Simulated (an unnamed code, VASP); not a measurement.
**Two plane-wave programs on Al2GaP2**

INCAR

```
SYSTEM = Al2GaP2
ALGO = Normal
EDIFF = 1E-7
EDIFFG = -0.04
ENCUT = 600
GGA = PE
IBRION = 2
ISIF = 3
ISMEAR = 0
LASPH = .True.
LCHARG = .False.
LREAL = .False.
LWAVE = .False.
NELM = 100
NSW = 90
PREC = Accurate
SIGMA = 0.1
```

The input KPOINTS:

```
k-points
0
Gamma
  6 6 2
  0 0 0
```

The input POSCAR:

```
Al2GaP2
1.0
    3.3674550740      0.0000000000      0.0000000000
    0.0000000000      3.3674550740      0.0000000000
    0.0000000000      0.0000000000      8.8099382987
Al Ga P
2 1 2
Direct
    0.0000000000      0.0000000000      0.4043774045
    0.5000000000      0.5000000000      0.0542512286
    0.5000000000      0.5000000000      0.5328852650
    0.0000000000      0.0000000000      0.1352637335
    0.5000000000      0.5000000000      0.7930428784
```

Input for the unnamed code:

```yaml
crystal:
  lattice:
    - [3.367455074, 0.0, 0.0]
    - [0.0, 3.367455074, 0.0]
    - [0.0, 0.0, 8.8099382987]
  atoms:
    - { symbol: Al, position: [0.0, 0.0, 0.4043774045] }
    - { symbol: Al, position: [0.5, 0.5, 0.0542512286] }
    - { symbol: Ga, position: [0.5, 0.5, 0.532885265] }
    - { symbol: P, position: [0.0, 0.0, 0.1352637335] }
    - { symbol: P, position: [0.5, 0.5, 0.7930428784] }
basis:
  ecutwfc: 420
kpoints:
  mp_grid: { grid: [6, 6, 2] }
hamiltonian:
  xc: pbe
scf:
  occupations: { method: gaussian, width: 0.1 }
  lower_state_search: "off"
output:
  forces: true
  stress: true
  eigenvalues: true
relax:
  adjacent_minimum: "off"
  f_tol: 0.04
  max_steps: 70
  cell: { stress_tol: 0.4 }
```

Alike in both runs: task relaxation of cell and atoms; functional PBE; k mesh 6 × 6 × 2; occupations gaussian, width 0.1 eV; no spin polarisation.

|  | VASP | unnamed code |
| --- | --- | --- |
| version | VASP 6.6.1 | unnamed code |
| potentials or method | VASP PAW PBE potentials, release 64 (Al, Ga_d, P), cutoff 600 eV | scalar-relativistic, plane waves, PAW |
| valence electrons in the cell | 29 | 29 |

```csv
,VASP,unnamed code,unnamed code less VASP
"gap on the k mesh at the Fermi level, each at its own relaxed structure (eV)",none,none,-
relaxed volume (Å³/atom),19.99,20.00,+0.005
relaxed cell length with the largest relative difference (Å),3.383,3.384,+0.0007
```

A gap of «none» marks a metal or a gap that the smearing closes.

Noted on VASP's run: too few bands were computed for a metal, which may touch its energy and stress.

Cost of the runs:

- unnamed code: 22 s of wall time on 1 thread of an Arm Neoverse V1, started by `dft run input.yaml --threads 1 --pin off --max-ram 2560MiB --backend cpu --events-out ev --progress --plain --runs-dir out`.

Each time is that of a single run on a host shared with other jobs, which can slow it. The unnamed code's time covers its whole relaxation, of 5 steps. The unnamed code was a development build.

Follow-up:

The output of the VASP run above holds a warning:

```
Your highest band is occupied at some k-points! Unless you are
performing a calculation for an insulator or semiconductor, without
unoccupied bands, you have included TOO FEW BANDS!! Please increase
the parameter NBANDS in file INCAR to ensure that the highest band
is unoccupied at all k-points. It is always recommended to include
a few unoccupied bands to accelerate the convergence of
molecular-dynamics runs (even for insulators or semiconductors),
since the presence of unoccupied bands improves wavefunction
prediction and helps to suppress 'band-crossings'.
```

With 18 bands the highest one wasn't always empty. A run without an empty band can't tell whether further states should be occupied, and if they should, its results are off.

The run was repeated with this line in the INCAR, all else as before:

```
NBANDS = 26
```

The warning no longer appears.

|  | first run | second run |
| --- | --- | --- |
| relaxed volume per atom (Å³) | 19.99 | 19.99 |
| relaxed length of the first cell vector (Å) | 3.383 | 3.383 |

Here the values hardly move, which could only be known by checking.

Both runs used VASP 6.6.1, the later one in a build with local bug fixes.
